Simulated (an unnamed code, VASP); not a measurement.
# Cross-check of SiTe2 between VASP and the unnamed code, part 2 of 2

One calculation is typed for both programs; each brings its own data sets. How far apart do they land? The cell is taken from a series of runs on this material, whose earlier steps may have relaxed, scaled, displaced or heated it; both programs get it as it stands.

VASP 6.6.1 and the unnamed code.

So far: The structure; VASP: zone-centre phonons, PBEsol.

### 3. The unnamed code: zone-centre phonons, PBEsol

Level of this step: the unnamed code beside VASP: Kohn-Sham DFT, plane waves, PBEsol (unnamed code).

The unnamed code runs on its PAW soft_1 files.

The same cell, functional, mesh and smearing now go to the unnamed code, which takes its cutoff from its data sets.

The input, input.yaml:

```yaml
crystal:
  lattice:
    - [3.7022098315, 0.0, 0.0]
    - [-1.8511049158, 3.2062077642, 0.0]
    - [0.0, 0.0, 30.424]
  atoms:
    - { symbol: Si, position: [0.0, 0.0, 0.328687878] }
    - { symbol: Te, position: [0.3333333333, 0.6666666667, 0.3821132048] }
    - { symbol: Te, position: [0.6666666667, 0.3333333333, 0.2752625512] }
  periodic: [true, true, false]
kpoints:
  mp_grid: { grid: [15, 15, 1] }
hamiltonian:
  xc: pbesol
  pseudopotentials: { kind: paw, paw: { folder: soft_1 }, xc_functional: pbe }
scf:
  occupations: { method: methfessel_paxton, width: 0.2 }
output:
  eigenvalues: true
phonons:
  method: dfpt
```

On the command line:

```
dft run input.yaml --threads 8 --pin off --max-ram 16384MiB --backend cpu --events-out ev --progress --plain --runs-dir out
```

Numbers of over 12 decimals in the logs are rounded to 6 here.

The log of the run:

```text
Warning: crystal.symmetry: narrowed to the stabiliser of the run's FFT grids — unitary ops 12 → 6. A phonons.method: dfpt run fills in the rows of the dynamical matrix that it does not solve by its symmetry operations, which is exact only for operations that map its FFT grids onto themselves: filled in by any other, the frequencies could depend on the order in which like atoms are typed, or, by more than the grids' own error, on where the crystal sits among the grids' points. Excluded: 6 operations. The run can therefore solve more perturbations, solve them on more k-points, or both, and cost more. [rest of the remark cut]
Engine: dft, aarch64-unknown-linux-gnu
Pseudopotentials: kind: paw
Pseudopotential: Si, paw, valence charge 4, recommended cutoff 420 eV (normal), soft_1/Si.paw
Pseudopotential: Te, paw, valence charge 16, recommended cutoff 420 eV (normal), soft_1/Te.paw
Functional definition: PBEsol
  exchange = pbesol_x
  correlation = pbesol_c
Crystal: 3 atoms, lattice volume = 361.135 Å³
Basis set: ecut = 420 eV, 7085 PW (Γ), exchange–correlation on 50×50×432 points (8 copies of the dense FFT grid, shifted against one another)
Bands: 22, of which v1, the nominal top of the filled ones, is band 18 counted from 1 (17 counted from 0)
Symmetry: 12 space group operations
k-points: 64 of 225 (irreducible under 2 space group operations, time reversal used)
Non-local potential: Si, projectors of the file, l = 0: 2, l = 1: 2, l = 2: 1
Non-local potential: Te, projectors of the file, l = 0: 2, l = 1: 2, l = 2: 2, l = 3: 1
PAW form: soft (Blöchl's): semilocal exchange-correlation on the pseudo side does not see the compensation charge
PAW frozen core: Si, regenerated for the run's functional, and the local potential with it (the file was generated under x = pbe(κ = 0.804, μ = 0.219515), c = pbe(β = 0.066725))
PAW frozen core: Te, regenerated for the run's functional, and the local potential with it (the file was generated under x = pbe(κ = 0.804, μ = 0.219515), c = pbe(β = 0.066725))
PAW one-centre angular grid: Si, 110 points (default); XC on 64 Gauss nodes
PAW one-centre angular grid: Te, 590 points (default); XC on 64 Gauss nodes
Initial density: superposition of atomic densities (neutral atoms: chi_scale 0, normalization atom)
Initial wavefunctions: pseudopotential atomic-orbital guess
Functional: x = pbesol(κ = 0.804, μ = 0.123457), c = pbesol(β = 0.046)
iter 1 solved again at ethr=1.80e-3 eV; its pass at ethr=3.10e-3 eV (dr2=6.47e-1 eV) is discarded
SCF iter   1: F=—  HF=-14424.693369 eV  |F-HF|=—  |Δ(HF+E_count)|=         —  Δρ=9.99e-3  dr2=6.63e-1  ethr=1.80e-3  ⟨swp⟩=1.6  Hψ=14366  notcnv=0
preconditioner: auto → LDOS  [metal: Δε(μ)=0.015 eV  Ē_g=8.667 eV  σ=0.200 eV  W_gap=0.06  n_scr=16 (ndim 8)  ℏωp=7.8 eV  f_vac=0.746  D(μ)=1.43/eV (n_scr^D=8)  β→1.0]
SCF iter   2: F=—  HF=-14424.605800 eV  |F-HF|=—  |Δ(HF+E_count)|=   8.76e-2  S|Δr|=    0.00e0  Δρ=4.28e-3  dr2=2.44e-1  ethr=1.80e-3  ⟨swp⟩=5.3  Hψ=4175  notcnv=0
SCF iter   3: F=—  HF=-14424.564509 eV  |F-HF|=—  |Δ(HF+E_count)|=   4.13e-2  S|Δr|=    0.00e0  Δρ=1.76e-3  dr2=2.47e-2  ethr=6.77e-4  ⟨swp⟩=3.5  Hψ=3933  notcnv=0
SCF iter   4: F=—  HF=-14424.559122 eV  |F-HF|=—  |Δ(HF+E_count)|=   5.39e-3  S|Δr|=    0.00e0  Δρ=2.98e-4  dr2=7.18e-4  ethr=6.87e-5  ⟨swp⟩=3.8  Hψ=3068  notcnv=0
SCF iter   5: F=—  HF=-14424.559046 eV  |F-HF|=—  |Δ(HF+E_count)|=   7.64e-5  S|Δr|=    0.00e0  Δρ=6.25e-5  dr2=2.18e-5  ethr=1.99e-6  ⟨swp⟩=3.8  Hψ=3145  notcnv=0
SCF iter   6: F=—  HF=-14424.559042 eV  |F-HF|=—  |Δ(HF+E_count)|=   3.81e-6  S|Δr|=    0.00e0  Δρ=1.34e-5  dr2=4.21e-7  ethr=6.06e-8  ⟨swp⟩=3.1  Hψ=3093  notcnv=0
SCF iter   7: F=—  HF=-14424.559087 eV  |F-HF|=—  |Δ(HF+E_count)|=   4.43e-5  S|Δr|=    0.00e0  Δρ=2.63e-6  dr2=2.75e-8  ethr=1.17e-9  ⟨swp⟩=4.0  Hψ=3789  notcnv=0
SCF iter   8: F=—  HF=-14424.559087 eV  |F-HF|=—  |Δ(HF+E_count)|=   5.05e-8  S|Δr|=    0.00e0  Δρ=3.78e-7  dr2=4.40e-10  ethr=7.63e-11  ⟨swp⟩=2.9  Hψ=2960  notcnv=0
SCF iter   9: F=—  HF=-14424.559087 eV  |F-HF|=—  |Δ(HF+E_count)|=   3.97e-9  S|Δr|=    0.00e0  Δρ=7.64e-8  dr2=2.60e-11  ethr=1.22e-12  ⟨swp⟩=4.3  Hψ=3457  notcnv=0
SCF iter  10: F=-14424.559087 eV  HF=-14424.559087 eV  |F-HF|=5.09e-11  |Δ(HF+E_count)|=   1.62e-9  S|Δr|=    0.00e0  Δρ=8.04e-9  dr2=3.61e-13  ethr=1.00e-12  ⟨swp⟩=15.2  Hψ=10919  notcnv=0
SCF 1 converged in 10 iterations: F = -14424.559087 eV  dr2 = 3.61e-13
  greatest PAW one-centre occupation: 0.998 electrons in one spin orbital (limit 2), on the Te atom at site 2 (counted from 0), in its partial waves of l = 2
DFPT response loops at Γ: preconditioner auto → none (partly filled bands, converged f_vac=0.750); β = 0.50; Broyden in place of MSR1
SCF converged after 10 iterations
Stability not checked: this state was not tested for a lower state beside it, because cold or Methfessel-Paxton smearing, or corrected tetrahedra, fill the levels in a way that the test cannot read (fill_not_monotonic; see scf.lower_state_search)
Free energy (F): -14424.559087 eV
Harris-Foulkes:  -14424.559087 eV  (|F-HF|=5.09e-11)
Internal energy: -14424.558299 eV  (E = F + TS)
E sigma→0 (E₀):  -14424.558890 eV
Entropy (-TS):   -0.000788 eV (-0.263 meV/atom)
Fermi energy:    -4.755425 eV
Step filling:    the computed levels leave a gap of 0.0000 eV = 0.0 smearing widths at the electron count; against every level under it full and every level over it empty, smearing changes F+E_penalty+E_count by -0.735 meV and its σ→0 estimate by -0.538 meV
--- Per-component energies (eV) ---
  E_band       = -990.427072
  E_kinetic    = 388.053747
  E_local      = -59985.416471  (includes V_loc(G=0)·N_el)
  E_nonlocal   = 158.302136
  E_hartree    = 29747.615030
  E_xc         = -299.840413
  E_vxc        = -252.740284  (∫ρ·V_xc dr)
  E_paw        = -9684.514137  (= ΣΔE_a)
  E_vpaw       = -793.856416  (= ΣTr[D̂ρ^β])
  E_aug_tail   = 0.000210  (compensation charges beyond the density's cutoff)
  E_ewald      = 25250.460416
  E_core_change = 0.781183  (= ΣΔE_core)
  E_smearing   = -0.000788  (= −TS)
  E_closure    = -0.000000  (closes the sum)
  Σ components = -14424.559087   (vs F -14424.559087, Δ=0.00e0)
--- Band table (eV; the first three rows and the last of 64) ---
  k-point 0: bands = [... 14 lower, -5.2039, -5.2039, -4.6174, -4.6174, -3.1238, -1.4291, -1.3475, -1.3475]
  k-point 1: bands = [... 14 lower, -5.9177, -5.4911, -4.9452, -4.4772, -2.7187, -1.5878 (-1.5878°), -1.2753, -1.0099]
  k-point 2: bands = [... 14 lower, -6.8156, -5.9773, -5.7632, -4.4193, -2.6647, -1.6264 (-1.6264°), -1.0358, -0.4958]
  k-point 63: bands = [... 14 lower, -8.8223, -7.9603, -6.9718, -5.7502, -3.6116, -1.7946, -0.2773, 0.3297]
  ° read free of the cell's end (the report's vacuum.weakly_bound_levels)
--- Phonons (Γ-DFPT): 6 representative perturbations + reference, on 64 of 225 k-points (Σ response iterations 22) ---
  ASR residual: 2.588e-5 → 0.000e0 eV/Å²; symmetrization residual: 1.174e-5 eV/Å²
  The last average, over the group as it would stand without the narrowing to the FFT grids, took up to 1.383e-6 eV/Å² of the zone centre's force constants
  ASR residual per site (eV/Å²): 2.06e-5 2.59e-5 2.33e-5
  Γ frequencies (cm⁻¹): 0.00 0.00 0.00 83.75 83.75 148.55 209.33 209.33 303.04
  non-analytic LO–TO correction: not included (Born effective charges unavailable; polar crystals: no LO–TO splitting at Γ)
```

The job ended after 42 s (8 threads of Arm Neoverse V2, shared host; peak memory 2 GiB).

### 4. Comparison

Known differences besides the potentials themselves: the unnamed code cuts the interaction across the vacuum, VASP repeats the sheet without a dipole correction; the data sets hold 36 valence electrons in the unnamed code (on its PAW soft_1 files) and 16 in VASP; the cutoff is 420 eV in the unnamed code and 500 eV in VASP; the unnamed code makes its cores anew for this functional, VASP keeps those of its PBE data sets. Total energies have different zeros and are not compared.

Both answers:

```csv
quantity,unnamed code,VASP,difference
optical mode 1 to 2 (cm⁻¹),83.8,84.4,-0.77 %
optical mode 3 (cm⁻¹),148.6,149.4,-0.60 %
optical mode 4 to 5 (cm⁻¹),209.3,212.7,-1.58 %
optical mode 6 (cm⁻¹),303.0,306.1,-0.99 %
```

Modes are paired by rising frequency, not by their patterns, so a pair may set unlike modes beside each other; they are those without the splitting of longitudinal modes. Where the cell holds vacuum, a pressure given here is an average over it and none of the material.

### 5. What came out

```
r.m.s. difference of the optical zone-centre modes, each program's sorted by frequency (zone-centre phonons, PBEsol) : 2.4 cm⁻¹
difference in optical mode 4 to 5 (zone-centre phonons, PBEsol)                                                      : -1.6 %
```

The r.m.s. difference of the optical zone-centre modes, each program's sorted by frequency is 2.4 cm⁻¹ (zone-centre phonons, PBEsol). The data sets hold unlike numbers of valence electrons (36 in the unnamed code and 16 in VASP), so part of the differences may come from the potentials. Among the rows given in per cent, the largest difference of the zone-centre phonons, PBEsol pair is in optical mode 4 to 5, -1.6 %. How closely two codes agree says nothing of how well the functional describes the real material.

[Lines on the potential files, build, host, timing and source positions are cut from VASP's logs without a mark.]

[Logs are printed without paths, hosts, clocks, repeated set-up lines and the standing remarks that a program may print on its own settings, such as how far it seeks lower states.]

[Hosts, paths, dates, database ids (printed as entryN), source tags and the programs' standing remarks are cut or masked in the printed files.]

[VASP runs that did not converge can be left out without a line of their own.]
